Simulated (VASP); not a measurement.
# Zr3PdSe4 (P1) in VASP: relaxation of cell and atoms with PBE

Aim: the relaxation of cell and atoms of Zr3PdSe4 with PBE.

All numbers are computed with VASP 6.6.1; they aren't measurements. Logs are shortened: lines on timing, memory, paths and dates and some standing lists are left out, and cuts for length are marked.

**1. The crystal as given**

The typed cell holds 8 atoms: a = 7.176 Å, b = 7.087 Å, c = 3.674 Å, α = 89.90°, β = 89.34°, γ = 119.11°.

The cell was built by a generator and needn't be a form met in nature.

**2. Relaxation of cell and atoms, PBE**

Input file INCAR:

```
SYSTEM = Zr3PdSe4
PREC = Normal
ENCUT = 520
EDIFF = 1E-5
ISMEAR = 0
SIGMA = 0.15
LREAL = Auto
LASPH = .True.
NELM = 80
ALGO = Fast
ISIF = 3
LWAVE = .False.
LCHARG = .False.
GGA = PE
IBRION = 2
NSW = 110
EDIFFG = -0.03
ISYM = 0
KPAR = 4
```

Input file KPOINTS:

```
Automatic mesh
0
Gamma
  4 4 6
  0 0 0
```

Input file POSCAR:

```
Zr3PdSe4
1.0
    7.1757424400      0.0809839600      0.0410450300
   -3.5177370500      6.1528418900      0.0058466700
    0.0209304500      0.0155268800      3.6737610400
Zr Pd Se
3 1 4
Direct
    0.0356768200      0.5015041500      0.9922254800
    0.4793136700      0.9763280400      0.9929078000
    0.4860954500      0.5166964000      0.9802928400
    0.0046168300      0.0188199000      0.9988953700
    0.1663044800      0.8350536800      0.4935172400
    0.1502484900      0.3122369000      0.4417425900
    0.6828795000      0.3250697500      0.5251378500
    0.6549499700      0.8191625800      0.4746491700
```

Potentials or basis: VASP PAW PBE potentials, release 64 (Zr_sv, Pd, Se).

Run with:

```bash
cat potpaw_PBE.64/Zr_sv/POTCAR potpaw_PBE.64/Pd/POTCAR potpaw_PBE.64/Se/POTCAR > POTCAR
mpirun -np 4 vasp_std > vasp.out
```

OUTCAR:

```text
SYSTEM = Zr3PdSe4
   PREC = Normal
   ENCUT = 520
   EDIFF = 1E-5
   ISMEAR = 0
   LREAL = Auto
   LASPH = .True.
   NELM = 80
   ISIF = 3
   GGA = PE
   IBRION = 2
   NSW = 110
   EDIFFG = -0.03
   ISYM = 0

 ion  position               nearest neighbor table
   1  0.036  0.502  0.992-   6 2.51   6 2.76   5 2.76   5 2.79   7 2.82   7 2.93   3 3.18   4 3.32
                             2 3.32
   2  0.479  0.976  0.993-   5 2.67   5 2.71   8 2.72   7 2.76   8 2.79   7 2.94   3 3.28   1 3.32
                             4 3.56   4 3.63   3 3.81
   3  0.486  0.517  0.980-   8 2.63   8 2.63   6 2.70   7 2.91   6 2.92   7 3.13   1 3.18   2 3.28
                             4 3.54   2 3.81
   4  0.005  0.019  0.999-   6 2.45   6 2.73   8 2.79   5 2.80   5 2.81   8 2.95   1 3.32   3 3.54
                             2 3.56   2 3.63
   5  0.166  0.835  0.494-   2 2.67   2 2.71   1 2.76   1 2.79   4 2.80   4 2.81
   6  0.150  0.312  0.442-   4 2.45   1 2.51   3 2.70   4 2.73   1 2.76   3 2.92
   7  0.683  0.325  0.525-   2 2.76   1 2.82   3 2.91   1 2.93   2 2.94   3 3.13
   8  0.655  0.819  0.475-   3 2.63   3 2.63   2 2.72   2 2.79   4 2.79   4 2.95

IMPORTANT INFORMATION: All symmetrisations will be switched off!
NOSYMM: (Re-)initialisation of all symmetry stuff for point group C_1.

----------------------------------------------------------------------------------------

                                     Primitive cell

  volume of cell :     163.2394

  direct lattice vectors                    reciprocal lattice vectors
     7.175742440  0.080983960  0.041045030     0.138471347  0.079168678 -0.001123511
    -3.517737050  6.152841890  0.005846670    -0.001818669  0.161487382 -0.000672153
     0.020930450  0.015526880  3.673761040    -0.001544174 -0.001141513  0.272214233

  length of vectors
     7.176316789  7.087451690  3.673853474     0.159509422  0.161499022  0.272221006

  position of ions in fractional coordinates (direct lattice)
     0.035676820  0.501504150  0.992225480
     0.479313670  0.976328040  0.992907800
     0.486095450  0.516696400  0.980292840
     0.004616830  0.018819900  0.998895370
     0.166304480  0.835053680  0.493517240
     0.150248490  0.312236900  0.441742590
     0.682879500  0.325069750  0.525137850
     0.654949970  0.819162580  0.474649170

  ion indices of the primitive-cell ions
   primitive index   ion index
                 1           1
                 2           2
                 3           3
                 4           4
                 5           5
                 6           6
                 7           7
                 8           8

----------------------------------------------------------------------------------------

 KPOINTS: Automatic mesh

Automatic generation of k-mesh.
 Grid dimensions read from file:
 generate k-points for:    4    4    6

 Generating k-lattice:

  Cartesian coordinates                     Fractional coordinates (reciprocal lattice)
     0.034617837  0.019792169 -0.000280878     0.250000000 -0.000000000  0.000000000
    -0.000454667  0.040371846 -0.000168038    -0.000000000  0.250000000 -0.000000000
    -0.000257362 -0.000190252  0.045369039     0.000000000  0.000000000  0.166666667

  Length of vectors
     0.039877356  0.040374755  0.045370168

  Shift w.r.t. Gamma in fractional coordinates (k-lattice)
     0.000000000  0.000000000  0.000000000

 Subroutine IBZKPT returns following result:
 ===========================================

 Found     52 irreducible k-points:

 Following reciprocal coordinates:
            Coordinates               Weight
  0.000000  0.000000  0.000000      1.000000
  0.250000  0.000000  0.000000      2.000000
  0.500000  0.000000  0.000000      1.000000
 -0.000000  0.250000  0.000000      2.000000
  0.250000  0.250000  0.000000      2.000000
  0.500000  0.250000  0.000000      2.000000
[... 16 lines left out ...]
 -0.000000 -0.250000  0.166667      2.000000
  0.250000 -0.250000  0.166667      2.000000
 [... further k-points ...]
   k-points           NKPTS =     52   k-points in BZ     NKDIM =     52   number of bands    NBANDS=     42
   number of dos      NEDOS =    301   number of ions     NIONS =      8
   total plane-waves  NPLWV =  32000
   dimension x,y,z NGX =    40 NGY =   40 NGZ =   20
   dimension x,y,z NGXF=    80 NGYF=   80 NGZF=   40
   ions per type =               3   1   4
   NGX,Y,Z   is equivalent  to a cutoff of   9.27,  9.38,  9.05 a.u.
   NGXF,Y,Z  is equivalent  to a cutoff of  18.53, 18.77, 18.10 a.u.
 SYSTEM =  Zr3PdSe4
   PREC   = normal    normal or accurate (medium, high low for compatibility)
   ISTART =      0    job   : 0-new  1-cont  2-samecut
   ICHARG =      2    charge: 1-file 2-atom 10-const
   ISPIN  =      1    spin polarized calculation?
   LNONCOLLINEAR =      F non collinear calculations
   LSORBIT =      F    spin-orbit coupling
   LASPH  =      T    aspherical Exc in radial PAW
   ENCUT  =  520.0 eV  38.22 Ry    6.18 a.u.  13.34 13.18  6.83*2*pi/ulx,y,z
   NELM   =     80;   NELMIN=  2; NELMDL= -5     # of ELM steps
   EDIFF  = 0.1E-04   stopping-criterion for ELM
   LREAL  =      T    real-space projection
   EDIFFG = -.3E-01   stopping-criterion for IOM
   NSW    =    110    number of steps for IOM
   IBRION =      2    ionic relax: 0-MD 1-quasi-New 2-CG
   NFREE  =      1    steps in history (QN), initial steepest desc. (CG)
   ISIF   =      3    stress and relaxation
   ISYM   =      0    0-nonsym 1-usesym 2-fastsym
   POTIM  = 0.5000    time-step for ionic-motion
   TEBEG  =    0.0;   TEEND  =   0.0 temperature during run
   PSTRESS=    0.0 pullay stress
   NELECT =      70.0000    total number of electrons
   NUPDOWN=      -1.0000    fix difference up-down
   EMIN   =  10.00;   EMAX   =-10.00  energy-range for DOS
   EFERMI =   0.00;   METHOD = LEGACY
   ISMEAR =     0;   SIGMA  =   0.15  broadening in eV -4-tet -1-fermi 0-gaus
   EFERMI_NEDOS =   21; number of points for ismear=-14 and -15
   IALGO  =     68    algorithm
   IMIX   =      4    mixing-type and parameters
     AMIX     =   0.40;   BMIX     =  1.00
     AMIX_MAG =   1.60;   BMIX_MAG =  1.00
  volume/ion in A,a.u.               =      20.40       137.70
  Fermi-wavevector in a.u.,A,eV,Ry     =   1.234523  2.332910 20.735918  1.524047
  Thomas-Fermi vector in A             =   2.369210
   LORBIT       =      0    0 simple, 1 ext, 2 COOP (PROOUT), +10 PAW based schemes
   GGA     = PE    functional components
   LHFCALC =     F    Hartree Fock is set to
   AEXX    =    0.0000 exact exchange contribution
   IVDW    =     0    specifies the selected vdW correction
   LEPSILON=     F    determine dielectric tensor
   LRPA    =     F    only Hartree local field effects (RPA)
 conjugate gradient relaxation of ions
 non-spin polarized calculation
 RMM-DIIS sequential band-by-band and
 Gauss-broadening in eV      SIGMA  =   0.15
  energy-cutoff  :      520.00
  volume of cell :      163.24
 maximum number of plane-waves:      4416
   NGX = 27   NGY = 27   NGZ = 13

--------------------------------------- Ionic step        1  -------------------------------------------

 number of electron      70.0000013 magnetization

 Free energy of the ion-electron system (eV)
  ---------------------------------------------------
  ext. energy  EPLUGINS =         0.00000000
  ---------------------------------------------------
  free energy    TOTEN  =       -52.73973706 eV

  energy without entropy =      -52.68479254  energy(sigma->0) =      -52.71226480

------------------------ aborting loop because EDIFF is reached ----------------------------------------

  FORCE on cell =-STRESS in cart. coord.  units (eV):
  Direction    XX          YY          ZZ          XY          YZ          ZX
  --------------------------------------------------------------------------------------
  -------------------------------------------------------------------------------------
  Total        1.8076757      2.9581277      1.8492086     -1.1260974     -2.0039635      1.0317980
  in kB       17.7421439     29.0337082     18.1497849    -11.0525263    -19.6686882     10.1269870
  external PRESSURE =      21.6418790 kB  Pullay stress =       0.0000000 kB
[... 107 lines left out ...]
  FREE ENERGIE OF THE ION-ELECTRON SYSTEM (eV)
  ---------------------------------------------------
  free  energy   TOTEN  =       -53.0384457784 eV

  energy  without entropy=      -52.9796766132  energy(sigma->0) =      -53.00906120

[... ionic steps 4 to 40 ...]

--------------------------------------- Ionic step       41  -------------------------------------------

 number of electron      69.9999977 magnetization

------------------------ aborting loop because EDIFF is reached ----------------------------------------

  FORCE on cell =-STRESS in cart. coord.  units (eV):
  Direction    XX          YY          ZZ          XY          YZ          ZX
  --------------------------------------------------------------------------------------
  -------------------------------------------------------------------------------------
  Total       -0.0099880     -0.0349567      0.0000340      0.0138691     -0.0216132     -0.0128376
  in kB       -0.0968315     -0.3388965      0.0003293      0.1344576     -0.2095345     -0.1244575
  external PRESSURE =      -0.1451329 kB  Pullay stress =       0.0000000 kB
[... 69 lines left out ...]
  energy  without entropy=      -53.3221911119  energy(sigma->0) =      -53.35160664

--------------------------------------- Ionic step       43  -------------------------------------------

 number of electron      69.9999976 magnetization

 Free energy of the ion-electron system (eV)
  ---------------------------------------------------
  ext. energy  EPLUGINS =         0.00000000
  ---------------------------------------------------
  free energy    TOTEN  =       -53.38119710 eV

  energy without entropy =      -53.32234976  energy(sigma->0) =      -53.35177343

 E-fermi :   7.9690     XC(G=0): -10.8681

 val. band max:        7.9646322920   @ k =   0.5000   0.5000   0.5000
 cond. band min:       8.0019252636   @ k =  -0.0000   0.5000   0.5000
 fundamental gap:      0.0372929716
 Fermi energy:         7.9689804977

 k-point     1 :       0.0000    0.0000    0.0000
  band No.  band energies     occupation
      1     -41.6533      2.00000
      2     -41.6335      2.00000
      3     -41.6328      2.00000
      4     -19.8620      2.00000
      5     -19.8356      2.00000
      6     -19.7621      2.00000
[... 1069 lines left out ...]
     41       9.9058      0.00000
     42      10.1659      0.00000

 [... further k-points ...]

------------------------ aborting loop because EDIFF is reached ----------------------------------------

  FORCE on cell =-STRESS in cart. coord.  units (eV):
  Direction    XX          YY          ZZ          XY          YZ          ZX
  --------------------------------------------------------------------------------------
  -------------------------------------------------------------------------------------
  Total        0.0442219     -0.0087270      0.0694337      0.0215264     -0.0326447     -0.0115178
  in kB        0.4288752     -0.0846364      0.6733851      0.2087680     -0.3165963     -0.1117022
  external PRESSURE =       0.3392080 kB  Pullay stress =       0.0000000 kB
[... 23 lines left out ...]
  FREE ENERGIE OF THE ION-ELECTRON SYSTEM (eV)
  ---------------------------------------------------
  free  energy   TOTEN  =       -53.3811970952 eV

  energy  without entropy=      -53.3223497573  energy(sigma->0) =      -53.35177343

 reached required accuracy - stopping structural energy minimisation
```

Wall time 24 min (4 MPI ranks of AMD EPYC 7R13 (Zen 3), shared host); peak memory 0.32 GiB.

Results:

- Free energy: -53.3812 eV
- Relaxed volume: 20.65 Å³/atom
- Relaxed cell: a = 7.255 Å, b = 7.264 Å, c = 3.634 Å, α = 89.99°, β = 90.03°, γ = 120.41°
- Space group after relaxing (to 0.05 Å): Amm2 (No. 38)
- Energy gained by relaxing: 80.2 meV/atom
- Ionic steps: 43
- Pressure after relaxing: 0.0 GPa
- Largest force after relaxing: 0.021 eV/Å
- Band gap on the k mesh: none (metal or under the smearing width)

Forces in eV/Å, atoms in the order of the input:
```
Zr  -0.006  0.007  0.005
Zr   0.004  0.004 -0.006
Zr   0.005  0.004  0.003
Pd   0.012 -0.015  0.008
Se  -0.016 -0.010 -0.001
Se   0.008  0.005 -0.001
Se   0.010 -0.002  0.001
Se  -0.015  0.007 -0.009
```

Step by step:
```
step  energy change (eV)  largest force (eV/Å)  pressure (GPa)  volume (Å³)
   1              0.0000                2.1465            2.16       163.24
   3             -0.2987                0.8025           -3.03       169.18
   5             -0.4218                0.5432            0.58       162.80
   7             -0.4890                0.3021           -0.03       162.91
   9             -0.5136                0.2437           -0.14       162.74
  11             -0.5227                0.2460            0.32       162.15
  13             -0.5305                0.2510            0.95       161.37
  15             -0.5442                0.3031            0.10       163.02
  17             -0.5652                0.2514           -0.42       164.07
  19             -0.5790                0.2623           -0.81       165.32
  21             -0.5918                0.2630            0.08       164.33
  23             -0.5937                0.2849            0.35       164.07
  25             -0.6084                0.1768           -0.03       164.50
  27             -0.6182                0.1859           -0.37       164.99
  29             -0.6265                0.1508            0.30       164.11
  31             -0.6331                0.1949            0.01       164.85
  33             -0.6359                0.0935           -0.04       164.93
  35             -0.6388                0.0867            0.09       164.93
  37             -0.6406                0.0477            0.09       165.11
  39             -0.6408                0.0432           -0.04       165.32
  41             -0.6413                0.0314           -0.01       165.26
  43             -0.6415                0.0210            0.03       165.20
```

Final structure:
```
Zr Pd Se
1.0
     7.25514   -0.02840   -0.00277
    -3.65196    6.27953    0.00190
    -0.00046   -0.00048    3.63441
Zr Pd Se
3 1 4
Direct
  0.02513 0.49757 0.98728
  0.49883 0.96908 0.98770
  0.49736 0.49581 0.98758
  0.95255 0.04690 0.98717
  0.16960 0.82686 0.48707
  0.17723 0.33106 0.48735
  0.67279 0.32062 0.48734
  0.66660 0.81697 0.48789
```

The «fundamental gap» in VASP's log is the distance between the sampled levels on either side of the Fermi energy, which even a metal has on a finite mesh.

Checking the settings:

There is a warning in the output of the VASP run above:

```
You have a (more or less) 'small supercell' and for smaller cells
it is recommended to use the reciprocal-space projection scheme!
The real-space optimization is not efficient for small cells and it
is also less accurate ...
Therefore, set LREAL=.FALSE. in the INCAR file.
```

LREAL = Auto evaluates the projectors on a real-space grid. That approximation is meant to save time in large cells, and LREAL = .FALSE. avoids its error.

So the calculation was run again with this line in the INCAR, and nothing else changed:

```
LREAL = .FALSE.
```

The warning no longer appears.

|  | first run | second run |
| --- | --- | --- |
| energy per atom, σ → 0 (eV) | -6.6690 | -6.6686 |
| relaxed volume per atom (Å³) | 20.65 | 20.69 |
| relaxed length of the first cell vector (Å) | 7.255 | 7.264 |
| relaxed length of the second cell vector (Å) | 7.264 | 7.265 |
| relaxed length of the third cell vector (Å) | 3.634 | 3.637 |

Here the values hardly move, which could only be known by checking.

Both runs used VASP 6.6.1, the later one in a build with local bug fixes. The second took 95 min on one core of an Intel Xeon Platinum 8375C, on a shared host.
